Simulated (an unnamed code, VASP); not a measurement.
# GaN in two plane-wave programs, part 2 of 2

One calculation is typed for both programs; each brings its own data sets and cutoff. How far apart do they land?

VASP 6.6.1 and the unnamed code.

So far: Set-up; VASP: G0W0 gap, PBE.

## Step 3: unnamed code: G0W0 gap, PBE

Level of this step: the unnamed code beside VASP: G0W0 on Kohn-Sham DFT, plane waves, PBE, G0W0 (unnamed code).

The unnamed code runs on its default PAW (the set named soft_2) files.

The same cell, functional and mesh now go to the unnamed code, which takes its cutoff from its data sets.

The input, input.yaml:

```yaml
crystal:
  lattice:
    - [0.0, 2.2535006075, 2.2535006075]
    - [2.2535006075, 0.0, 2.2535006075]
    - [2.2535006075, 2.2535006075, 0.0]
  atoms:
    - { symbol: Ga, position: [0.0, 0.0, 0.0] }
    - { symbol: "N", position: [0.75, 0.75, 0.75] }
hamiltonian:
  xc: pbe
  pseudopotentials: { kind: paw }
kpoints:
  mp_grid: { grid: [4, 4, 4] }
scf:
  occupations: { method: fixed }
gw:
  n_empty_bands: 47
  ecut_chi: 100.0
  qp_bands: [v2, c2]
  qp_kpoints: band_edges
  screening: { model: contour_deformation }
```

The run is started by

```sh
> dft run input.yaml --threads 4 --pin off --max-ram 9216MiB --backend cpu --events-out ev --progress --plain --runs-dir out
```

Numbers of over 12 decimals in the logs are rounded to 6 here.

Log:

```text
Engine: dft, aarch64-unknown-linux-gnu
Pseudopotentials: kind: paw
Pseudopotential: Ga, paw, valence charge 13, recommended cutoff 420 eV (normal), Ga.paw
Pseudopotential: N, paw, valence charge 5, recommended cutoff 420 eV (normal), N.paw
Functional definition: PBE
  parameter kappa = 0.804
  parameter beta = 0.066725
  exchange = pbe_x(kappa = kappa, mu = beta*pi^2/3)
  correlation = pbe_c(beta = beta)
Crystal: 2 atoms, lattice volume = 22.888 Å³
Basis set: ecut = 420 eV, 459 PW (Γ)
Bands: 13, of which v1, the nominal top of the filled ones, is band 9 counted from 1 (8 counted from 0)
Symmetry: 24 space group operations
Space group: F-43m (ITA 216), of the structure as read, at distance tolerance 2.8e-5 Å
k-points: 8 of 64 (time reversal used)
Non-local potential: Ga, projectors of the file, l = 0: 2, l = 1: 2, l = 2: 3, l = 3: 1
Non-local potential: N, projectors of the file, l = 0: 2, l = 1: 2, l = 2: 1
PAW form: soft (Blöchl's): semilocal exchange-correlation on the pseudo side does not see the compensation charge
PAW one-centre angular grid: Ga, 590 points (default); XC on 64 Gauss nodes
PAW one-centre angular grid: N, 110 points (default); XC on 64 Gauss nodes
Initial density: superposition of atomic densities (neutral atoms: chi_scale 0, normalization atom), corrected by the library's trained network
Initial wavefunctions: pseudopotential atomic-orbital guess
Functional: x = pbe(κ = 0.804, μ = 0.219515), c = pbe(β = 0.066725)
SCF iter   1: F=—  HF=-4167.834799 eV  |F-HF|=—  |Δ(HF+E_count)|=         —  Δρ=2.75e-3  dr2=1.90e-3  ethr=1.77e-3  ⟨swp⟩=4.2  Hψ=484  notcnv=0  defer=14
preconditioner: auto → none  [insulator: Δε(μ)=1.714 eV  Ē_g=18.760 eV  n_scr=8 (ndim 8)  ℏωp=32.9 eV  f_vac=0.001  ε∞_Penn≈4.1]
SCF iter   2: F=—  HF=-4167.834719 eV  |F-HF|=—  |Δ(HF+E_count)|=   8.06e-5  Δρ=1.60e-3  dr2=4.32e-4  ethr=1.06e-5  ⟨swp⟩=2.1  Hψ=229  notcnv=0  defer=14
SCF iter   3: F=—  HF=-4167.834636 eV  |F-HF|=—  |Δ(HF+E_count)|=   8.22e-5  Δρ=4.22e-4  dr2=1.91e-5  ethr=2.40e-6  ⟨swp⟩=2.0  Hψ=139  notcnv=0  defer=14
SCF iter   4: F=—  HF=-4167.834678 eV  |F-HF|=—  |Δ(HF+E_count)|=   4.15e-5  Δρ=1.70e-4  dr2=3.09e-6  ethr=1.06e-7  ⟨swp⟩=2.0  Hψ=179  notcnv=0  defer=11
SCF iter   5: F=—  HF=-4167.834676 eV  |F-HF|=—  |Δ(HF+E_count)|=   1.98e-6  Δρ=3.70e-5  dr2=1.27e-7  ethr=1.72e-8  ⟨swp⟩=2.0  Hψ=176  notcnv=0  defer=11
SCF iter   6: F=-4167.834676 eV  HF=-4167.834676 eV  |F-HF|=5.06e-9  |Δ(HF+E_count)|=   1.46e-8  Δρ=6.38e-6  dr2=4.71e-9  ethr=5.56e-10  ⟨swp⟩=4.0  Hψ=338  notcnv=0
SCF 1 converged in 6 iterations: F = -4167.834676 eV  dr2 = 4.71e-9
  greatest PAW one-centre occupation: 0.995 electrons in one spin orbital (limit 2), on the Ga atom at site 0 (counted from 0), in its partial waves of l = 2
NSCF: frozen V_eff on 8 k-points
G₀W₀ screening: q 1/8
G₀W₀ screening: q 2/8 (q-point 5)
G₀W₀ screening: q 3/8 (q-point 6)
G₀W₀ screening: q 4/8 (q-point 2)
G₀W₀ screening: q 5/8 (q-point 4)
G₀W₀ screening: q 6/8 (q-point 8)
G₀W₀ screening: q 7/8 (q-point 3)
G₀W₀ screening: q 8/8 (q-point 7)
G₀W₀ self-energy: k 1/6
G₀W₀ self-energy: k 2/6
G₀W₀ self-energy: k 3/6
G₀W₀ self-energy: k 4/6
G₀W₀ self-energy: k 5/6
G₀W₀ self-energy: k 6/6
NSCF: frozen V_eff on 1 k-points
SCF converged after 6 iterations
Free energy (F): -4167.834676 eV
Harris-Foulkes:  -4167.834676 eV  (|F-HF|=5.06e-9)
Internal energy: -4167.834676 eV  (E = F + TS)
E sigma→0 (E₀):  -4167.834676 eV
Fermi energy:    9.697519 eV
--- Per-component energies (eV) ---
  E_band       = -5.314052
  E_kinetic    = 247.398353
  E_local      = -1950.432608  (includes V_loc(G=0)·N_el)
  E_nonlocal   = 474.376282
  E_hartree    = 897.503678
  E_xc         = -128.770503
  E_vxc        = -134.107721  (∫ρ·V_xc dr)
  E_paw        = -2120.475064  (= ΣΔE_a)
  E_vpaw       = -437.554212  (= ΣTr[D̂ρ^β])
  E_aug_tail   = 0.000139  (compensation charges beyond the density's cutoff)
  E_ewald      = -1587.434954
  E_smearing   = -0.000000  (= −TS)
  E_closure    = 0.000000  (closes the sum)
  Σ components = -4167.834676   (vs F -4167.834676, Δ=0.00e0)
--- Band table (eV; the first three rows and the last of 8) ---
  k-point 0: bands = [... 5 lower, -3.5230, 9.6975, 9.6975, 9.6975, 11.3947, 19.9658, 19.9658, 19.9658]
  k-point 1: bands = [... 5 lower, -3.4622, 5.8250, 9.1748, 9.1748, 13.7365, 18.4557, 20.4213, 20.4213]
  k-point 2: bands = [... 5 lower, -2.2429, 2.6365, 8.7266, 8.7266, 14.3065, 18.4075, 20.0187, 20.0187]
  k-point 7: bands = [... 5 lower, -1.5229, 3.9793, 5.9900, 6.0431, 15.8944, 18.0669, 19.9257, 20.7916]
--- G₀W₀: contour deformation, 6 samples at zero and on the imaginary axis and 2 off it, 64 q-points, 47 empty bands' worth ---
  eigenvalues of the whole cell's RPA ε∞ on this k-mesh (on a slab, of 1 + 4πα/V) = 9.8368, 9.8368, 9.8368; static W/v taken at q = 0 is 0.101659
  gw.qp_kpoints: band_edges: 6 of 8 stored k-points solved, in 1 pass; an edge of the gap read off the rows below is read off those points alone
    valence top: of the k-points left out ik 4 came nearest to being solved in a further pass, in band 9 (counted from 1, as in the quasiparticle table): it holds the edge there only if its correction is more favourable than any solved in that band by at least 1.915 eV; those differ by 0.237 eV
    conduction bottom: of the k-points left out ik 4 came nearest to being solved in a further pass, in band 10 (counted from 1, as in the quasiparticle table): it holds the edge there only if its correction is more favourable than any solved in that band by at least 3.219 eV; those differ by 0.777 eV
    ik  band        ε_KS         Σx   Σc(E_QP)       V_xc       Z   E_QP_lin       E_QP  E_QP is
     0     8      9.6975   -24.0750     3.5001   -20.2507  0.7501     9.3705     9.3734  root
     0     9      9.6975   -24.0750     3.5001   -20.2507  0.7501     9.3705     9.3734  root
     0    10     11.3947   -11.1287    -3.9457   -15.7040  0.7795    12.0364    12.0243  root
     0    11     19.9658    -7.8064    -5.3445   -13.8845  0.7762    20.7199    20.6994  root
     1     8      9.1748   -23.4657     3.5716   -19.5196  0.7489     8.7963     8.8004  root
     1     9      9.1748   -23.4657     3.5716   -19.5196  0.7489     8.7963     8.8004  root
     1    10     13.7365   -10.7591    -4.3533   -15.8646  0.7739    14.5084    14.4888  root
     1    11     18.4557    -8.6871    -5.3279   -14.8158  0.7594    19.2821    19.2566  root
     2     8      8.7266   -22.9834     3.6596   -18.9122  0.7471     8.3099     8.3149  root
     2     9      8.7266   -22.9834     3.6596   -18.9122  0.7471     8.3099     8.3149  root
     2    10     14.3065    -9.9543    -4.5929   -15.2620  0.7848    15.0389    15.0214  root
     2    11     18.4075    -8.9713    -5.7062   -15.5038  0.7316    19.2637    19.2338  root
     3     8      8.2038   -22.5189     3.7173   -18.3189  0.7457     7.7137     7.7211  root
     3     9      8.2038   -22.5189     3.7173   -18.3189  0.7457     7.7137     7.7211  root
     3    10     14.2507   -10.0286    -4.3171   -14.9887  0.7723    14.9072    14.8937  root
     3    11     17.0635    -9.3163    -5.0209   -15.1608  0.7815    17.9133    17.8870  root
     5     8      6.4190   -21.2212     3.9454   -16.6445  0.7354     5.7724     5.7878  root
     5     9      8.6655   -22.8903     3.6417   -18.8300  0.7472     8.2416     8.2469  root
     5    10     16.1400   -10.7744    -5.0536   -16.7972  0.7601    17.1503    17.1091  root
     5    11     17.1835    -8.3938    -4.9210   -13.8520  0.7696    17.7307    17.7206  root
     6     8      6.9850   -21.2951     3.9484   -16.7851  0.7378     6.4124     6.4234  root
     6     9      6.9850   -21.2951     3.9484   -16.7851  0.7378     6.4124     6.4234  root
     6    10     13.0136    -8.5388    -4.0635   -12.7948  0.7951    13.2071    13.2061  root
     6    11     16.3315    -9.7879    -4.7811   -15.3325  0.7854    17.1161    17.0950  root
```

Run time: 1.3 s. Hardware: 4 threads of Arm Neoverse V2, shared host; peak memory 0.35 GiB; 3.8 s of CPU time.

In the SCF lines HF is the Harris–Foulkes energy and dr2 the Hartree energy of the density residual, in eV; the loop may stop once dr2 is under the threshold and the program's other checks hold. Hψ counts applications of the Hamiltonian.

## Step 4: Comparison

Known differences besides the potentials themselves: the two programs' PAW sets differ in cores and partial waves; the cutoff is 420 eV in the unnamed code and 450 eV in VASP; VASP leaves aspherical gradient terms in its spheres out (LASPH is not set), the unnamed code keeps them; the unnamed code integrates over frequency by contour deformation, VASP on a grid of NOMEGA points. Total energies have different zeros and are not compared.

Both answers:

| quantity | unnamed code | VASP | difference |
| --- | --- | --- | --- |
| G0W0 gap on the mesh (eV) | 2.67 | 2.72 | -0.05 |
| PBE gap under it (eV) | 1.70 | 1.70 | -0.01 |

## Step 5: Outcome

| Quantity | Value |
| --- | --- |
| difference in G0W0 gap on the mesh (G0W0 gap, PBE) | -0.050 eV |

What this shows: The difference in G0W0 gap on the mesh is -0.050 eV (G0W0 gap, PBE), within the 0.15 eV picked in this series as the mark of a large difference. How closely two codes agree says nothing of how well the functional describes the real material.

## Rerun on a finer frequency grid

The run discussed here is from an earlier part, so its input isn't shown above.

The frequency grid of VASP's G0W0 run drew no warning, which doesn't mean that it is fine enough. NOMEGA = 48 has to cover frequencies up to 213 eV, and near 10 eV its points are 0.62 eV apart. A coarse grid also brings a wide broadening, because the default CSHIFT goes as OMEGAMAX/NOMEGA, and that shifts the quasiparticle levels.

The rerun takes more frequencies, sets the end of the grid's dense part (OMEGAMAX), and fixes CSHIFT so that grid and broadening can be tested one at a time. After a fresh ground state and empty bands, the GW step runs with these changes:

```diff
-NOMEGA = 48
+NOMEGA = 384
+MAXMEM = 1400
+OMEGAMAX = 30
+CSHIFT = 0.2
```

MAXMEM only caps each rank's memory. Started by `mpirun -np 4 vasp_std`, it gives these band edges in OUTCAR:

```text
 k-point   1 :       0.0000    0.0000    0.0000
  band No.  KS-energies  QP-energies   sigma(KS)   V_xc(KS)     V^pw_x(r,r')   Z            occupation Imag(sigma)
    ...
      9       5.1406       4.8612     -18.1025     -17.7293     -21.5295       0.7487       2.0000       0.0424
     10       6.8453       7.5356     -12.4663     -13.3575      -8.7499       0.7745       0.0000      -0.0426
```

All runs of the test:

| run | NOMEGA | OMEGAMAX (eV) | CSHIFT (eV) | spacing near 10 eV (eV) | gap (eV) |
| --- | --- | --- | --- | --- | --- |
| first run | 48 | default | default | 0.62 | 2.716 |
| the same again | 48 | default | default | 0.62 | 2.716 |
| test | 192 | 30 | 0.4 | 0.30 | 2.701 |
| test | 192 | 30 | 0.2 | 0.30 | 2.671 |
| rerun | 384 | 30 | 0.2 | 0.15 | 2.674 |

Doubling the grid from 192 to 384 points moves the gap by 4 meV. Halving the broadening from 0.4 to 0.2 eV moves it by 31 meV. So the frequency integration is now good to about 0.03 eV. Differences are taken before rounding. The first run was on 8 MPI ranks of Intel Xeon Platinum 8488C (Sapphire Rapids), shared host. The new runs used another build of VASP 6.6.1, on 4 MPI ranks of AMD EPYC (Zen 3) in a virtual machine, shared host.

The quasiparticle gap on this mesh is 2.67 eV, not 2.72 eV: the first grid put it 0.04 eV (2 %) too high. The GW correction to the starting gap is +0.97 eV in place of +1.01 eV. Any other number that rests on VASP's first quasiparticle levels is still that of the coarse grid. The reruns keep the bands, response cutoff and k mesh of the first, so they say nothing about convergence in those.

Beside the unnamed code, whose run is unchanged:

| quantity (eV) | unnamed code | VASP, first | VASP, rerun | difference, first | difference, rerun |
| --- | --- | --- | --- | --- | --- |
| G0W0 gap | 2.67 | 2.72 | 2.67 | -0.05 | -0.01 |

The two programs' G0W0 gaps were 0.05 eV apart, and now are 0.01 eV apart. Most of the first difference came from VASP's frequency grid.

[Lines on the potential files, build, host, timing and source positions are cut from VASP's logs without a mark.]

[Logs are printed without paths, hosts, clocks, repeated set-up lines and the standing remarks that a program may print on its own settings, such as how far it seeks lower states.]

[Hosts, paths, dates, database ids (printed as entryN), source tags and the programs' standing remarks are cut or masked in the printed files.]
